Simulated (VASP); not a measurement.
# WTe2 monolayer: G0W0 gap of a sheet against vacuum (continued)

How does the G0W0 gap of a single sheet of WTe2 monolayer depend on the vacuum between its repeats?

Program: VASP 6.6.1. Level of theory: PBE, no spin polarisation; plane waves and PAW (W, Te), in the first sound run; inputs show where later runs differ. Results are calculated unless marked as measured.

Most raw output is cut from this account.

## Step 4: Empty bands, box 12 Å

ALGO = Exact makes the empty bands from the converged ground state in one step. LOPTICS writes the k-derivatives of the orbitals (WAVEDER), which give the long-wavelength limit of the screening.

File INCAR:

```
SYSTEM = Te2W
PREC = Accurate
ENCUT = 340
ISMEAR = 0
SIGMA = 0.01
LREAL = .FALSE.
GGA = PE
NBANDS = 256
LASPH = .TRUE.
ALGO = Exact
NELM = 1
LWAVE = .TRUE.
LCHARG = .FALSE.
LOPTICS = .TRUE.
NEDOS = 1000
CSHIFT = 0.1
```

POSCAR is that of step 3.

KPOINTS is that of step 3.

On the command line:

```console
$ mpirun -np 8 vasp_std
```

Elapsed: 28 s, on 8 MPI ranks; peak memory 2.2 GiB.

The gap is read on the k-mesh alone, so it is an upper bound where the band edges lie off the mesh.

Numbers from this step:

| Item | Value |
| --- | --- |
| gap on the k-mesh | 1.073 eV |
| least direct gap on the k-mesh | 1.073 eV |

WAVECAR now holds 256 bands for 26 electrons.

## Step 5: G0W0, box 12 Å, bands in the sums 256

This step: G0W0 on PBE, no spin polarisation; plane waves and PAW (W_sv_GW, Te_GW) (VASP 6.6.1).

One pass of GW corrects the levels to first order, with G and W from the starting orbitals.

File INCAR:

```
SYSTEM = Te2W
PREC = Accurate
ENCUT = 340
ISMEAR = 0
SIGMA = 0.01
LREAL = .FALSE.
GGA = PE
NBANDS = 256
LASPH = .TRUE.
ALGO = EVGW0
NELMGW = 1
ENCUTGW = 90
NOMEGA = 48
PRECFOCK = Fast
NBANDSGW = 24
LWAVE = .FALSE.
LCHARG = .FALSE.
```

POSCAR is that of step 4.

KPOINTS is that of step 4.

On the command line:

```console
$ mpirun -np 8 vasp_std
```

It took 3.4 min on 8 MPI ranks; peak memory 2.7 GiB; 27 min of CPU time.

Numbers from this step:

```
quasiparticle gap on the mesh                 : 1.719 eV
smallest direct quasiparticle gap on the mesh : 1.719 eV
gap of the starting orbitals on the mesh      : 1.073 eV
```

GW takes the gap from 1.073 to 1.719 eV. The sheet keeps a typed, unrelaxed lattice constant, and the Coulomb interaction between its repeats isn't cut. Spin-orbit coupling is left out. The value holds for 256 bands, ENCUTGW = 90 eV and this mesh, and isn't shown to be converged in them. VASP warns that the automatic setting of its frequency mesh failed and advises more k points, so the value is in doubt.

## Step 6: Ground state with more vacuum, box 13.5 Å, height 13.5

This step: PBE, no spin polarisation; plane waves and PAW (W_sv_GW, Te_GW) (VASP 6.6.1).

The cell is made 13.5 Å high around the same sheet, and the chain is run again; the band count grows with the volume, so that the sums reach the same energy.

File INCAR:

```
SYSTEM = Te2W
PREC = Accurate
ENCUT = 340
EDIFF = 1E-08
NELM = 100
ISMEAR = 0
SIGMA = 0.01
LREAL = .FALSE.
ALGO = Normal
GGA = PE
NBANDS = 19
LASPH = .TRUE.
LORBIT = 11
LWAVE = .TRUE.
LCHARG = .FALSE.
KPAR = 8
```

File POSCAR:

```
Te2W
1.0
    3.5500000000      0.0000000000      0.0000000000
   -1.7750000000      3.0743901834      0.0000000000
    0.0000000000      0.0000000000     13.5000000000
W Te
1 2
Direct
    0.3333333333      0.6666666667      0.5000000000
    0.6666666667      0.3333333333      0.6341817525
    0.6666666667      0.3333333333      0.3658182475
```

KPOINTS is that of step 5.

On the command line:

```console
$ mpirun -np 8 vasp_std
```

It took 11 s on 8 MPI ranks; peak memory 1.9 GiB.

Numbers from this step:

```
Fermi energy : 2.043 eV
```

## Step 7: Empty bands, box 13.5 Å, height 13.5

The empty bands are made again, for the run that follows.

File INCAR:

```
SYSTEM = Te2W
PREC = Accurate
ENCUT = 340
ISMEAR = 0
SIGMA = 0.01
LREAL = .FALSE.
GGA = PE
NBANDS = 288
LASPH = .TRUE.
ALGO = Exact
NELM = 1
LWAVE = .TRUE.
LCHARG = .FALSE.
LOPTICS = .TRUE.
NEDOS = 1000
CSHIFT = 0.1
```

POSCAR is that of step 6.

KPOINTS is that of step 6.

On the command line:

```console
$ mpirun -np 8 vasp_std
```

Wall time 28 s (8 MPI ranks); peak memory 2.4 GiB; 3.5 min of CPU time.

WAVECAR now holds 288 bands for 26 electrons.

## Step 8: G0W0, box 13.5 Å, bands in the sums 288, height 13.5

This step: G0W0 on PBE, no spin polarisation; plane waves and PAW (W_sv_GW, Te_GW) (VASP 6.6.1).

G0W0 in the taller cell, at the same response cutoff, frequencies and mesh.

File INCAR:

```
SYSTEM = Te2W
PREC = Accurate
ENCUT = 340
ISMEAR = 0
SIGMA = 0.01
LREAL = .FALSE.
GGA = PE
NBANDS = 288
LASPH = .TRUE.
ALGO = EVGW0
NELMGW = 1
ENCUTGW = 90
NOMEGA = 48
PRECFOCK = Fast
NBANDSGW = 24
LWAVE = .FALSE.
LCHARG = .FALSE.
```

POSCAR is that of step 7.

KPOINTS is that of step 7.

On the command line:

```console
$ mpirun -np 8 vasp_std
```

Elapsed: 3.3 min, on 8 MPI ranks; peak memory 3.1 GiB; 26 min of CPU time.

The gap is now 1.760 eV, +42 meV against the lowest cell. Of the change against the lowest cell, +0 meV is already in the starting gap. The sheet keeps a typed, unrelaxed lattice constant, and the Coulomb interaction between its repeats isn't cut. Spin-orbit coupling is left out. VASP warns that the automatic setting of its frequency mesh failed and advises more k points, so the value is in doubt.

## Step 9: Ground state with more vacuum, box 15 Å, height 15

This step: PBE, no spin polarisation; plane waves and PAW (W_sv_GW, Te_GW) (VASP 6.6.1).

The cell is made 15 Å high around the same sheet, and the chain is run again; the band count grows with the volume, so that the sums reach the same energy.

File INCAR:

```
SYSTEM = Te2W
PREC = Accurate
ENCUT = 340
EDIFF = 1E-08
NELM = 100
ISMEAR = 0
SIGMA = 0.01
LREAL = .FALSE.
ALGO = Normal
GGA = PE
NBANDS = 19
LASPH = .TRUE.
LORBIT = 11
LWAVE = .TRUE.
LCHARG = .FALSE.
KPAR = 8
```

File POSCAR:

```
Te2W
1.0
    3.5500000000      0.0000000000      0.0000000000
   -1.7750000000      3.0743901834      0.0000000000
    0.0000000000      0.0000000000     15.0000000000
W Te
1 2
Direct
    0.3333333333      0.6666666667      0.5000000000
    0.6666666667      0.3333333333      0.6207635773
    0.6666666667      0.3333333333      0.3792364227
```

KPOINTS is that of step 8.

On the command line:

```console
$ mpirun -np 8 vasp_std
```

It took 13 s on 8 MPI ranks; peak memory 1.9 GiB; 96 s of CPU time.

## Step 10: Empty bands, box 15 Å, height 15

File INCAR:

```
SYSTEM = Te2W
PREC = Accurate
ENCUT = 340
ISMEAR = 0
SIGMA = 0.01
LREAL = .FALSE.
GGA = PE
NBANDS = 320
LASPH = .TRUE.
ALGO = Exact
NELM = 1
LWAVE = .TRUE.
LCHARG = .FALSE.
LOPTICS = .TRUE.
NEDOS = 1000
CSHIFT = 0.1
```

POSCAR is that of step 9.

KPOINTS is that of step 9.

On the command line:

```console
$ mpirun -np 8 vasp_std
```

The job ended after 35 s (8 MPI ranks; peak memory 2.8 GiB).

WAVECAR now holds 320 bands for 26 electrons.

## Step 11: G0W0, box 15 Å, bands in the sums 320, height 15

This step: G0W0 on PBE, no spin polarisation; plane waves and PAW (W_sv_GW, Te_GW) (VASP 6.6.1).

File INCAR:

```
SYSTEM = Te2W
PREC = Accurate
ENCUT = 340
ISMEAR = 0
SIGMA = 0.01
LREAL = .FALSE.
GGA = PE
NBANDS = 320
LASPH = .TRUE.
ALGO = EVGW0
NELMGW = 1
ENCUTGW = 90
NOMEGA = 48
PRECFOCK = Fast
NBANDSGW = 24
LWAVE = .FALSE.
LCHARG = .FALSE.
```

POSCAR is that of step 10.

KPOINTS is that of step 10.

On the command line:

```console
$ mpirun -np 8 vasp_std
```

Wall time 4 min (8 MPI ranks); peak memory 3.5 GiB; 32 min of CPU time.

The gap is now 1.796 eV, +77 meV against the lowest cell. Of the change against the lowest cell, +0 meV is already in the starting gap. The sheet keeps a typed, unrelaxed lattice constant, and the Coulomb interaction between its repeats isn't cut. Spin-orbit coupling is left out. VASP warns that the automatic setting of its frequency mesh failed and advises more k points, so the value is in doubt.

## Step 12: Ground state with more vacuum, box 19 Å, height 19

This step: PBE, no spin polarisation; plane waves and PAW (W_sv_GW, Te_GW) (VASP 6.6.1).

The cell is made 19 Å high around the same sheet, and the chain is run again; the band count grows with the volume, so that the sums reach the same energy.

File INCAR:

```
SYSTEM = Te2W
PREC = Accurate
ENCUT = 340
EDIFF = 1E-08
NELM = 100
ISMEAR = 0
SIGMA = 0.01
LREAL = .FALSE.
ALGO = Normal
GGA = PE
NBANDS = 19
LASPH = .TRUE.
LORBIT = 11
LWAVE = .TRUE.
LCHARG = .FALSE.
KPAR = 8
```

File POSCAR:

```
Te2W
1.0
    3.5500000000      0.0000000000      0.0000000000
   -1.7750000000      3.0743901834      0.0000000000
    0.0000000000      0.0000000000     19.0000000000
W Te
1 2
Direct
    0.3333333333      0.6666666667      0.5000000000
    0.6666666667      0.3333333333      0.5953396663
    0.6666666667      0.3333333333      0.4046603337
```

KPOINTS is that of step 11.

On the command line:

```console
$ mpirun -np 8 vasp_std
```

The job ended after 18 s (8 MPI ranks; peak memory 2.3 GiB; 2.2 min of CPU time).

## Step 13: Empty bands, box 19 Å, height 19

File INCAR:

```
SYSTEM = Te2W
PREC = Accurate
ENCUT = 340
ISMEAR = 0
SIGMA = 0.01
LREAL = .FALSE.
GGA = PE
NBANDS = 408
LASPH = .TRUE.
ALGO = Exact
NELM = 1
LWAVE = .TRUE.
LCHARG = .FALSE.
LOPTICS = .TRUE.
NEDOS = 1000
CSHIFT = 0.1
```

POSCAR is that of step 12.

KPOINTS is that of step 12.

On the command line:

```console
$ mpirun -np 8 vasp_std
```

Run time: 66 s. Hardware: 8 MPI ranks; peak memory 3.9 GiB; 8.6 min of CPU time.

WAVECAR now holds 408 bands for 26 electrons.

## Step 14: G0W0, box 19 Å, bands in the sums 408, height 19

This step: G0W0 on PBE, no spin polarisation; plane waves and PAW (W_sv_GW, Te_GW) (VASP 6.6.1).

File INCAR:

```
SYSTEM = Te2W
PREC = Accurate
ENCUT = 340
ISMEAR = 0
SIGMA = 0.01
LREAL = .FALSE.
GGA = PE
NBANDS = 408
LASPH = .TRUE.
ALGO = EVGW0
NELMGW = 1
ENCUTGW = 90
NOMEGA = 48
PRECFOCK = Fast
NBANDSGW = 24
LWAVE = .FALSE.
LCHARG = .FALSE.
```

POSCAR is that of step 13.

KPOINTS is that of step 13.

On the command line:

```console
$ mpirun -np 8 vasp_std
```

Elapsed: 8.9 min, on 8 MPI ranks; peak memory 4.8 GiB; 68 min of CPU time.

The gap is now 1.873 eV, +154 meV against the lowest cell. Of the change against the lowest cell, +0 meV is already in the starting gap. The sheet keeps a typed, unrelaxed lattice constant, and the Coulomb interaction between its repeats isn't cut. Spin-orbit coupling is left out. VASP warns that the automatic setting of its frequency mesh failed and advises more k points, so the value is in doubt.

## Step 15: Ground state with more vacuum, box 24 Å, height 24

This step: PBE, no spin polarisation; plane waves and PAW (W_sv_GW, Te_GW) (VASP 6.6.1).

The cell is made 24 Å high around the same sheet, and the chain is run again; the band count grows with the volume, so that the sums reach the same energy.

File INCAR:

```
SYSTEM = Te2W
PREC = Accurate
ENCUT = 340
EDIFF = 1E-08
NELM = 100
ISMEAR = 0
SIGMA = 0.01
LREAL = .FALSE.
ALGO = Normal
GGA = PE
NBANDS = 19
LASPH = .TRUE.
LORBIT = 11
LWAVE = .TRUE.
LCHARG = .FALSE.
KPAR = 8
```

File POSCAR:

```
Te2W
1.0
    3.5500000000      0.0000000000      0.0000000000
   -1.7750000000      3.0743901834      0.0000000000
    0.0000000000      0.0000000000     24.0000000000
W Te
1 2
Direct
    0.3333333333      0.6666666667      0.5000000000
    0.6666666667      0.3333333333      0.5754772358
    0.6666666667      0.3333333333      0.4245227642
```

KPOINTS is that of step 14.

On the command line:

```console
$ mpirun -np 8 vasp_std
```

Run time: 21 s. Hardware: 8 MPI ranks; peak memory 2.6 GiB.

## Step 16: Empty bands, box 24 Å, height 24

File INCAR:

```
SYSTEM = Te2W
PREC = Accurate
ENCUT = 340
ISMEAR = 0
SIGMA = 0.01
LREAL = .FALSE.
GGA = PE
NBANDS = 512
LASPH = .TRUE.
ALGO = Exact
NELM = 1
LWAVE = .TRUE.
LCHARG = .FALSE.
LOPTICS = .TRUE.
NEDOS = 1000
CSHIFT = 0.1
```

POSCAR is that of step 15.

KPOINTS is that of step 15.

On the command line:

```console
$ mpirun -np 8 vasp_std
```

Run time: 2.4 min. Hardware: 8 MPI ranks; peak memory 6 GiB; 18 min of CPU time.

WAVECAR now holds 512 bands for 26 electrons.

## Step 17: G0W0, box 24 Å, bands in the sums 512, height 24

This step: G0W0 on PBE, no spin polarisation; plane waves and PAW (W_sv_GW, Te_GW) (VASP 6.6.1).

File INCAR:

```
SYSTEM = Te2W
PREC = Accurate
ENCUT = 340
ISMEAR = 0
SIGMA = 0.01
LREAL = .FALSE.
GGA = PE
NBANDS = 512
LASPH = .TRUE.
ALGO = EVGW0
NELMGW = 1
ENCUTGW = 90
NOMEGA = 48
PRECFOCK = Fast
NBANDSGW = 24
LWAVE = .FALSE.
LCHARG = .FALSE.
```

POSCAR is that of step 16.

KPOINTS is that of step 16.

On the command line:

```console
$ mpirun -np 8 vasp_std
```

The job ended after 12 min (8 MPI ranks; peak memory 6.7 GiB).

The gap is now 1.954 eV, +235 meV against the lowest cell. Of the change against the lowest cell, +0 meV is already in the starting gap. The sheet keeps a typed, unrelaxed lattice constant, and the Coulomb interaction between its repeats isn't cut. Spin-orbit coupling is left out. VASP warns that the automatic setting of its frequency mesh failed and advises more k points, so the value is in doubt.

## Step 18: Summary

This step: GW series: G0W0 on PBE; plane waves and PAW (VASP 6.6.1).

Derived from the runs above.

Gaps by cell height:

```tsv
cell height (Å)	bands	Kohn-Sham gap at PBE (eV)	quasiparticle gap (eV)	direct quasiparticle gap (eV)	cost (core minutes)
12	256	1.073	1.719	1.719	31.08
13.5	288	1.073	1.76	1.76	30
15	320	1.073	1.796	1.796	36.4
19	408	1.073	1.873	1.873	79.75
24	512	1.073	1.954	1.954	117.8
```

## Step 19: Results

```yaml
g0w0_on_pbe_256_bands_encutgw_90_ev_nomega_48_mesh_9x9x1: 1.073 → 1.719 eV
```

In words: G0W0 gives a quasiparticle gap of 1.719 eV on the mesh in the lowest cell, 0.65 eV over the PBE gap on the same mesh. On mesh and path the starting valence top lies at (0.333, 0.333) and the conduction bottom at (0.333, 0.333), so the starting gap is direct. Both points lie on the GW mesh. From a height of 12 to 24 Å the starting gap changes by +0 meV and the G0W0 gap by +235 meV: the repeated sheets screen one another through the long-range Coulomb interaction, which isn't cut here. A line against one over the height, fitted to all points, misses them by up to 10 meV and gives 2.18 eV at infinite height. Fitted without the tallest cell, the line predicts 1.926 eV for it, against 1.954 eV computed. The in-plane mesh is fixed, and for a sheet its error grows with the height, so the extrapolated value isn't the converged gap of the free sheet. Bands, response cutoff and mesh weren't tested for convergence. Spin-orbit coupling is left out; with W and Te in the cell it can split or shift band edges, by an amount that depends on which atoms form them and isn't tested here. VASP warned that the automatic setting of its frequency mesh failed, and advised more k points, in all GW runs. Those values are in doubt. Not tabulated here, as repeats of values shown or as unfit to read for their mesh, reference level or band range: pressures of a box with vacuum or a charge (ground state, ground state with more vacuum, relaxation); gaps (empty bands, relaxation); eps2 curves (empty bands); eps1 curves and static values (empty bands).

## A fault in the set-up: too few frequencies

One thing was left open. The log of the run of step 17 says:

```text
|     Automatic setting of frequency mesh for GW failed. Frequency mesh       |
|     properly not suitable for determining QP energies. Consider             |
|     increasing number of kpoints.                                           |
```

The input set NOMEGA = 48 and nothing else about the grid, which reaches 179 eV with a spacing of 0.95 eV near 10 eV. Its first step, 1.07 eV, is too large beside a starting gap of 1.07 eV. The warning suggests more k points, but the grid itself can be refined on the same mesh. A coarse grid also brings a wide broadening, because the default CSHIFT goes as OMEGAMAX/NOMEGA, and that shifts the quasiparticle levels.

The rerun takes more frequencies, sets the end of the grid's dense part (OMEGAMAX), and fixes CSHIFT so that grid and broadening can be tested one at a time. After a fresh ground state and empty bands, the GW step runs with these changes:

```diff
-NOMEGA = 48
+NOMEGA = 384
+MAXMEM = 1400
+OMEGAMAX = 30
+CSHIFT = 0.2
```

MAXMEM only caps each rank's memory. The series that tests it:

| run | NOMEGA | OMEGAMAX (eV) | CSHIFT (eV) | spacing near 10 eV (eV) | grid warning | gap (eV) | wall time |
| --- | --- | --- | --- | --- | --- | --- | --- |
| first run | 48 | default | default | 0.95 | yes | 1.954 | 12 min |
| the same again | 48 | default | default | 0.95 | yes | 1.954 | 27 min |
| test | 192 | 30 | 0.4 | 0.29 | no | 1.697 | 14 min |
| test | 192 | 30 | 0.2 | 0.29 | no | 1.678 | 18 min |
| rerun | 384 | 30 | 0.2 | 0.15 | no | 1.672 | 19 min |

Doubling the grid from 192 to 384 points moves the gap by 6 meV, and the warning is gone. Halving the broadening from 0.4 to 0.2 eV moves it by 19 meV. That leaves about 0.02 eV of doubt from the frequency integration. The first run was on 8 MPI ranks of Intel Xeon Platinum 8559C (Emerald Rapids), shared host. The new runs used another build of VASP 6.6.1, on 16 MPI ranks of AMD EPYC (Zen 4) in a virtual machine, shared host.

Each of these GW runs was repeated in this way:

| run | first gap (eV) | rerun (eV) | change (eV) | NOMEGA | last doubling (eV) | wall time, on various hosts |
| --- | --- | --- | --- | --- | --- | --- |
| G0W0 on PBE, 256 bands, third cell vector 12.000 Å (step 5) | 1.719 | 1.529 | -0.189 | 48 → 384 | -0.003 | 3.4 min (8 ranks) → 5.1 min (8 ranks) |
| G0W0 on PBE, 288 bands, third cell vector 13.500 Å (step 8) | 1.760 | 1.551 | -0.209 | 48 → 384 | -0.001 | 3.3 min (8 ranks) → 5.1 min (8 ranks) |
| G0W0 on PBE, 320 bands, third cell vector 15.000 Å (step 11) | 1.796 | 1.571 | -0.225 | 48 → 384 | -0.001 | 4 min (8 ranks) → 10 min (8 ranks) |
| G0W0 on PBE, 408 bands, third cell vector 19.000 Å (step 14) | 1.873 | 1.618 | -0.255 | 48 → 384 | -0.004 | 8.9 min (8 ranks) → 19 min (12 ranks) |
| G0W0 on PBE, 512 bands, third cell vector 24.000 Å (step 17) | 1.954 | 1.672 | -0.282 | 48 → 384 | -0.006 | 12 min (8 ranks) → 19 min (16 ranks) |

The coarse grids put every gap too high, by 0.19 to 0.28 eV. The reruns' values replace them. The error isn't the same in every run: differences between these gaps change by up to 0.09 eV, so comparisons between the runs should be read from the reruns too. Any other number above that rests on the quasiparticle levels is still that of the coarse grid. The reruns keep the bands, response cutoff and k mesh of the first, so they say nothing about convergence in those.

[Lines on the potential files, build, host, timing and source positions are cut from VASP's logs without a mark.]

[Logs are printed without paths, hosts, clocks, repeated set-up lines and the standing remarks that a program may print on its own settings, such as how far it seeks lower states.]

[Hosts, paths, dates, database ids (printed as entryN), source tags and the programs' standing remarks are cut or masked in the printed files.]

[Pressures printed for these runs are not shown converged in the cutoff: they can be off by several GPa and have the wrong sign.]

[In band tables of VASP the shares of atoms and orbitals are scaled to a sum of 1 inside the atoms' spheres.]
